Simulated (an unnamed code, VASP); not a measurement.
# Rb2CdSe2O6 in two plane-wave programs, part 2 of 2

Aim: how closely do two programs agree when they are given the same cell, functional and k mesh? The cell is taken from a series of runs on this material, whose earlier steps may have relaxed, scaled, displaced or heated it; both programs get it as it stands.

VASP 6.6.1 and the unnamed code.

So far: Starting point; the unnamed code: G0W0 gap, HF with an exact-exchange share of 1.

### 3. VASP: G0W0 gap, HF with an exact-exchange share of 1

Level of this step: G0W0 on HF; plane waves and PAW (Rb_sv_GW, Cd_sv_GW, Se_GW, O_GW) (VASP).

The same cell, functional and mesh now go to VASP, with its own data sets.

Lines of VASP's logs that name or quote its potential files are left out.

The run reads the wave functions of an earlier VASP run, which isn't shown here.

The input, INCAR:

```
SYSTEM = Rb2CdSe2O6
PREC = Accurate
ENCUT = 440
ISMEAR = 0
SIGMA = 0.01
LREAL = .FALSE.
LHFCALC = .TRUE.
AEXX = 1
GGA = PE
ALDAC = 0
AGGAC = 0
LASPH = .TRUE.
NBANDS = 469
PRECFOCK = Fast
ALGO = EVGW0
NELMGW = 1
ENCUTGW = 100
NOMEGA = 64
NBANDSGW = 51
LWAVE = .FALSE.
LCHARG = .FALSE.
```

The input, POSCAR:

```
Rb2CdSe2O6
1.0
    2.8751500000      1.6599686265      6.5561666667
   -2.8751500000      1.6599686265      6.5561666667
    0.0000000000     -3.3199372529      6.5561666667
Rb Cd Se O
2 1 2 6
Direct
    0.8022665693      0.8022665693      0.8022665693
    0.1977334307      0.1977334307      0.1977334307
    0.0000000000      0.0000000000      0.0000000000
    0.6258540386      0.6258540386      0.6258540386
    0.3741459614      0.3741459614      0.3741459614
    0.7448088786      0.2765169800      0.7448088786
    0.7448088786      0.7448088786      0.2765169800
    0.2765169800      0.7448088786      0.7448088786
    0.2551911214      0.7234830200      0.2551911214
    0.7234830200      0.2551911214      0.2551911214
    0.2551911214      0.2551911214      0.7234830200
```

The input, KPOINTS:

```
Automatic mesh
0
Gamma
2 2 2
0 0 0
```

PAW data sets: Rb_sv_GW, Cd_sv_GW, Se_GW and O_GW (PBE family, release 64).

Started as:

```sh
export OMP_NUM_THREADS=3
mpirun -np 1 vasp_std
```

Numbers of over 12 decimals in the logs are rounded to 6 here.

Log:

```text
[banner, memory and clock lines left out]
running    1 mpi-ranks, on    1 nodes
 distrk:  each k-point on    1 cores,    1 groups
 distr:  one band on    1 cores,    1 groups
 Offloading initialized ...    1 GPUs detected
 POSCAR found type information on POSCAR RbCdSeO
 POSCAR found :  4 types and      11 ions
|                                                                             |
|           W    W    AA    RRRRR   N    N  II  N    N   GGGG   !!!           |
|           W    W   A  A   R    R  NN   N  II  NN   N  G    G  !!!           |
|           W    W  A    A  R    R  N N  N  II  N N  N  G       !!!           |
|           W WW W  AAAAAA  RRRRR   N  N N  II  N  N N  G  GGG   !            |
|           WW  WW  A    A  R   R   N   NN  II  N   NN  G    G                |
|           W    W  A    A  R    R  N    N  II  N    N   GGGG   !!!           |
|                                                                             |
|     The default for ENCUTGWSOFT is different in this version of VASP.       |
|     please manually set ENCUTGWSOFT =100 in the INCAR file.                 |
|                                                                             |

 LDA part: xc-table for (Slater+PW92), standard interpolation
 found WAVECAR, reading the header
 POSCAR, INCAR and KPOINTS ok, starting setup
 FFT: planning ... GRIDC
 FFT: planning ... GRID_SOFT
 FFT: planning ... GRID
 reading WAVECAR
 the WAVECAR file was read successfully
 initial charge from wavefunction

 The Fermi energy was updated, please check that it is located mid-gap
 values below the HOMO (VB) or above the LUMO (CB) will cause erroneous energies
 E-fermi :   3.7582

 calculate exact exchange contribution
 the WAVEDER file was read successfully
energies w=
    0.000    0.000    2.741    0.000    5.478    0.000    8.204    0.000
   10.917    0.000   13.611    0.000   16.282    0.000   18.929    0.000
   21.549    0.000   24.138    0.000   26.698    0.000   29.225    0.000
   31.722    0.000   34.188    0.000   36.624    0.000   39.033    0.000
   41.414    0.000   43.772    0.000   46.108    0.000   48.424    0.000
   50.725    0.000   53.014    0.000   55.293    0.000   57.567    0.000
   59.838    0.000   62.113    0.000   64.393    0.000   66.685    0.000
   68.992    0.000   71.319    0.000   73.672    0.000   76.057    0.000
   78.478    0.000   80.943    0.000   83.458    0.000   86.031    0.000
   88.669    0.000   91.382    0.000   94.178    0.000   97.069    0.000
  100.067    0.000  103.184    0.000  106.436    0.000  109.838    0.000
  113.409    0.000  117.172    0.000  121.150    0.000  125.370    0.000
  129.867    0.000  134.677    0.000  139.844    0.000  145.420    0.000
  151.467    0.000  158.059    0.000  165.283    0.000  173.249    0.000
  182.088    0.000  191.966    0.000  203.087    0.000  215.715    0.000
  230.190    0.000  246.958    0.000  266.618    0.000  289.992    0.000
 responsefunction array rank=     442
 LDA part: xc-table for (Slater+PW92), standard interpolation

 allocating  64 responsefunctions rank=   442
 shmem allocating  64 responsefunctions rank=   442
 response function shared by NCSHMEM nodes    1
 Doing            64  frequencies on each core in blocks of            64
NQ=   1    0.0000    0.0000    0.0000,
|.........|.........|.........|.........|.........|.........|.........|.........
 performed        484000 updates of chi_q(r,r)
 total number of BLAS operations        680.39 Gflops
NQ=   2    0.5000    0.0000    0.0000,
|.........|.........|.........|.........|.........|.........|.........|.........
 performed       1111000 updates of chi_q(r,r)
 total number of BLAS operations       1541.42 Gflops
NQ=   3    0.5000    0.5000    0.0000,
|.........|.........|.........|.........|.........|.........|.........|.........
 performed       1738000 updates of chi_q(r,r)
 total number of BLAS operations       2470.29 Gflops
NQ=   4    0.5000    0.5000    0.5000,
|.........|.........|.........|.........|.........|.........|.........|.........
 performed       2222000 updates of chi_q(r,r)
 total number of BLAS operations       3227.43 Gflops
 resolving degeneracies of screened two electron integrals

 calculate QP shifts <psi_nk| G(iteration)W_0 |psi_nk>: iteration 1
 entering main loop
```

From OUTCAR (step 3):

```text
ion  position               nearest neighbor table
   1  0.802  0.802  0.802-   2 3.54   2 3.54   2 3.54
   2  0.198  0.198  0.198-   1 3.54   1 3.54   1 3.54
   3  0.000  0.000  0.000-
   4  0.626  0.626  0.626-   7 1.72   6 1.72   8 1.72
   5  0.374  0.374  0.374-  11 1.72  10 1.72   9 1.72
   6  0.745  0.277  0.745-   4 1.72
   7  0.745  0.745  0.277-   4 1.72
   8  0.277  0.745  0.745-   4 1.72
   9  0.255  0.723  0.255-   5 1.72
  10  0.723  0.255  0.255-   5 1.72
  11  0.255  0.255  0.723-   5 1.72

  LATTYP: Found a trigonal (rhomboedric) cell.
 ALAT       =     7.3488301603
 COS(alpha) =     0.6938638689

 Subroutine GETGRP returns: Found 12 space group operations
 (whereof 12 operations were pure point group operations)

The static configuration has the point symmetry D_3d.

 Found      4 irreducible k-points:

   k-points           NKPTS =      4   k-points in BZ     NKDIM =      8   number of bands    NBANDS=    469

   dimension x,y,z NGX =    50 NGY =   50 NGZ =   50
   dimension x,y,z NGXF=   100 NGYF=  100 NGZF=  100

   ENCUT  =  440.0 eV  32.34 Ry    5.69 a.u.  12.57 12.57 12.57*2*pi/ulx,y,z

   NELECT =      86.0000    total number of electrons

  energy-cutoff  :      440.00
  volume of cell :      187.74
      direct lattice vectors                 reciprocal lattice vectors
     2.875150000  1.659968626  6.556166667     0.173903970  0.100403504  0.050842718
    -2.875150000  1.659968626  6.556166667    -0.173903970  0.100403504  0.050842718
     0.000000000 -3.319937253  6.556166667     0.000000000 -0.200807008  0.050842718

 k-points in reciprocal lattice and weights: Automatic mesh
   0.00000000  0.00000000  0.00000000       0.125
   0.50000000  0.00000000  0.00000000       0.375
   0.50000000  0.50000000  0.00000000       0.375
   0.50000000  0.50000000  0.50000000       0.125

 E-fermi :   3.7582

 QP shifts <psi_nk| G(iteration)W_0 |psi_nk>: iteration 1
 for sc-GW calculations column KS-energies equals QP-energies in previous step
 and V_xc(KS)=  KS-energies - (<T + V_ion + V_H > + <T+V_H+V_ion>^1  + <V_x>^1)
 k-point   1 :       0.0000    0.0000    0.0000
  band No.  KS-energies  QP-energies   sigma(KS)   V_xc(KS)     V^pw_x(r,r')   Z            occupation Imag(sigma)
    ...
     40      -4.1817      -1.3907     -22.9420     -26.0923     -26.0713       0.8859       2.0000       0.1975
     41      -4.1817      -1.3907     -22.9420     -26.0923     -26.0713       0.8859       2.0000       0.1975
     42      -3.7627      -1.9188     -18.4715     -20.5260     -20.5123       0.8975       2.0000       0.1517
     43      -3.5113      -1.6156     -18.7346     -20.8488     -20.8340       0.8967       2.0000       0.1523
     44      10.6858       8.4809      -9.2289      -6.8160      -6.8131       0.9138       0.0000      -0.1318
     45      10.6858       8.4809      -9.2289      -6.8160      -6.8131       0.9138       0.0000      -0.1318
     46      10.7765       8.0894      -8.9258      -6.0085      -6.0079       0.9211       0.0000      -0.1387
     47      12.3460       9.8660      -8.3328      -5.6288      -5.6281       0.9172       0.0000      -0.1433
    ...

 k-point   2 :       0.5000    0.0000    0.0000
  band No.  KS-energies  QP-energies   sigma(KS)   V_xc(KS)     V^pw_x(r,r')   Z            occupation Imag(sigma)
    ...
     40      -4.7436      -1.8331     -21.8859     -25.1873     -25.1726       0.8816       2.0000       0.2170
     41      -4.1904      -1.3728     -22.8858     -26.0701     -26.0489       0.8848       2.0000       0.1997
     42      -3.3790      -1.5140     -18.8035     -20.8795     -20.8656       0.8983       2.0000       0.1490
     43      -3.1700      -1.1944     -19.3675     -21.5678     -21.5510       0.8979       2.0000       0.1529
     44      10.6363       8.4728      -9.4590      -7.0910      -7.0867       0.9137       0.0000      -0.1305
     45      10.6846       8.4185      -9.7418      -7.2617      -7.2570       0.9137       0.0000      -0.1327
     46      11.8713       9.4739      -8.4433      -5.8251      -5.8235       0.9157       0.0000      -0.1409
     47      13.6715      10.9457      -9.7115      -6.7222      -6.7187       0.9119       0.0000      -0.1578
    ...

 k-point   3 :       0.5000    0.5000    0.0000
  band No.  KS-energies  QP-energies   sigma(KS)   V_xc(KS)     V^pw_x(r,r')   Z            occupation Imag(sigma)
    ...
     40      -4.7559      -1.8426     -21.8683     -25.1753     -25.1607       0.8809       2.0000       0.2176
     41      -4.1524      -1.3195     -22.9773     -26.1756     -26.1536       0.8858       2.0000       0.2000
     42      -3.2649      -1.3869     -18.9585     -21.0467     -21.0322       0.8994       2.0000       0.1482
     43      -3.1162      -1.1872     -19.2485     -21.3928     -21.3773       0.8996       2.0000       0.1503
     44      10.6326       8.3487      -9.5323      -7.0368      -7.0324       0.9152       0.0000      -0.1329
     45      10.8511       8.6857      -9.6835      -7.3058      -7.3010       0.9107       0.0000      -0.1328
     46      11.9009       9.5372      -9.0415      -6.4527      -6.4506       0.9130       0.0000      -0.1410
     47      13.5348      10.9556     -10.1724      -7.3439      -7.3422       0.9119       0.0000      -0.1525
    ...

 k-point   4 :       0.5000    0.5000    0.5000
  band No.  KS-energies  QP-energies   sigma(KS)   V_xc(KS)     V^pw_x(r,r')   Z            occupation Imag(sigma)
    ...
     40      -4.2444      -1.4810     -22.8380     -25.9600     -25.9398       0.8851       2.0000       0.1965
     41      -4.2444      -1.4810     -22.8380     -25.9600     -25.9398       0.8851       2.0000       0.1965
     42      -3.4723      -1.6910     -18.4663     -20.4465     -20.4342       0.8996       2.0000       0.1451
     43      -3.1515      -1.2518     -19.2573     -21.3697     -21.3544       0.8993       2.0000       0.1485
     44      10.8419       8.6099      -9.3319      -6.8855      -6.8825       0.9123       0.0000      -0.1344
     45      10.8419       8.6099      -9.3319      -6.8855      -6.8825       0.9123       0.0000      -0.1344
     46      11.3759       8.9071      -8.8434      -6.1562      -6.1569       0.9187       0.0000      -0.1364
     47      11.4026       8.6024     -10.0575      -6.9975      -6.9974       0.9151       0.0000      -0.1458
    ...
```

### 4. Differences

Known differences besides the potentials themselves: exact exchange at q = 0 is treated differently, which shows on coarse meshes; VASP keeps PBE cores, the unnamed code makes them for the functional; fixed occupations in the unnamed code, narrow Gaussian smearing in VASP; the data sets hold 106 valence electrons in the unnamed code (on its PAW soft_1 files) and 86 in VASP; the cutoff is 420 eV in the unnamed code and 440 eV in VASP; the unnamed code integrates over frequency by contour deformation, VASP on a grid of NOMEGA points; the unnamed code's G0W0 levels solve the quasiparticle equation, VASP's are linearised. Total energies have different zeros and are not compared.

The two programs side by side:

```csv
quantity,unnamed code,VASP,difference
G0W0 gap on the mesh (eV),9.06,9.28,-0.21
Kohn-Sham gap under it (eV),13.65,13.75,-0.10
```

### 5. What came out

```
difference in G0W0 gap on the mesh (G0W0 gap, HF with an exact-exchange share of 1) : -0.21 eV
```

What this shows: The difference in G0W0 gap on the mesh is -0.21 eV (G0W0 gap, HF with an exact-exchange share of 1). The data sets hold unlike numbers of valence electrons (106 in the unnamed code and 86 in VASP), so part of the differences may come from the potentials. What causes the difference of the G0W0 gap, HF with an exact-exchange share of 1 pair stays open here. How closely two codes agree says nothing of how well the functional describes the real material.

### Rerun on a finer frequency grid

The frequency grid of VASP's run of step 3 drew no warning, which doesn't mean that it is fine enough. The input set NOMEGA = 64 and nothing else about the grid, which reaches 290 eV with a spacing of 2.71 eV near 10 eV. A coarse grid also brings a wide broadening, because the default CSHIFT goes as OMEGAMAX/NOMEGA, and that shifts the quasiparticle levels.

The rerun takes more frequencies, sets the end of the grid's dense part (OMEGAMAX), and fixes CSHIFT so that grid and broadening can be tested one at a time. After a fresh ground state and empty bands, the GW step runs with these changes:

```diff
-NBANDS = 469
+NBANDS = 475
-NOMEGA = 64
+NOMEGA = 384
+MAXMEM = 1400
+OMEGAMAX = 30
+CSHIFT = 0.2
```

MAXMEM only caps each rank's memory. NBANDS is rounded up to a multiple of the ranks. Started by `mpirun -np 25 vasp_std`, it gives these band edges in OUTCAR:

```text
 k-point   3 :       0.5000    0.5000    0.0000
  band No.  KS-energies  QP-energies   sigma(KS)   V_xc(KS)     V^pw_x(r,r')   Z            occupation Imag(sigma)
    ...
     43      -3.1162      -1.1810     -19.2443     -21.3928     -21.3773       0.9007       2.0000       0.0083
    ...
 k-point   1 :       0.0000    0.0000    0.0000
  band No.  KS-energies  QP-energies   sigma(KS)   V_xc(KS)     V^pw_x(r,r')   Z            occupation Imag(sigma)
    ...
     46      10.7765       8.0404      -8.9677      -6.0085      -6.0079       0.9246       0.0000      -0.0157
```

One finer run alone wouldn't show convergence, so it is part of a series:

| run | NOMEGA | OMEGAMAX (eV) | CSHIFT (eV) | spacing near 10 eV (eV) | gap (eV) |
| --- | --- | --- | --- | --- | --- |
| first run | 64 | default | default | 2.71 | 9.277 |
| the same again | 64 | default | default | 2.71 | 9.276 |
| test | 192 | 30 | 0.4 | 0.30 | 9.232 |
| test | 192 | 30 | 0.2 | 0.30 | 9.232 |
| rerun | 384 | 30 | 0.2 | 0.15 | 9.221 |

Doubling the grid from 192 to 384 points moves the gap by 10 meV. Halving the broadening from 0.4 to 0.2 eV moves it by under 1 meV. The rerun is thus converged in the frequency integration to about 0.02 eV. Differences are taken before rounding. The first run was on 1 × NVIDIA H100 80GB HBM3 (shared with other runs) with 1 MPI rank × 3 threads of AMD EPYC 7R13 (Zen 3), shared host. The new runs used another build of VASP 6.6.1, on 25 MPI ranks of AMD EPYC (Zen 3) in a virtual machine, shared host.

The quasiparticle gap on this mesh is 9.22 eV, not 9.28 eV: the first grid put it 0.06 eV too high. The GW correction to the starting gap is -4.53 eV in place of -4.47 eV. The smallest direct gap goes from 9.48 to 9.42 eV. Anything else that rests on VASP's first quasiparticle levels still carries the first grid's error. The reruns keep the bands, response cutoff and k mesh of the first, so they say nothing about convergence in those.

Beside the unnamed code, whose run is unchanged:

| quantity (eV) | unnamed code | VASP, first | VASP, rerun | difference, first | difference, rerun |
| --- | --- | --- | --- | --- | --- |
| G0W0 gap | 9.06 | 9.28 | 9.22 | -0.21 | -0.16 |

The two programs' G0W0 gaps were 0.21 eV apart, and now are 0.16 eV apart. Part of the first difference came from VASP's frequency grid.

[Lines on the potential files, build, host, timing and source positions are cut from VASP's logs without a mark.]

[Logs are printed without paths, hosts, clocks, repeated set-up lines and the standing remarks that a program may print on its own settings, such as how far it seeks lower states.]

[Hosts, paths, dates, database ids (printed as entryN), source tags and the programs' standing remarks are cut or masked in the printed files.]
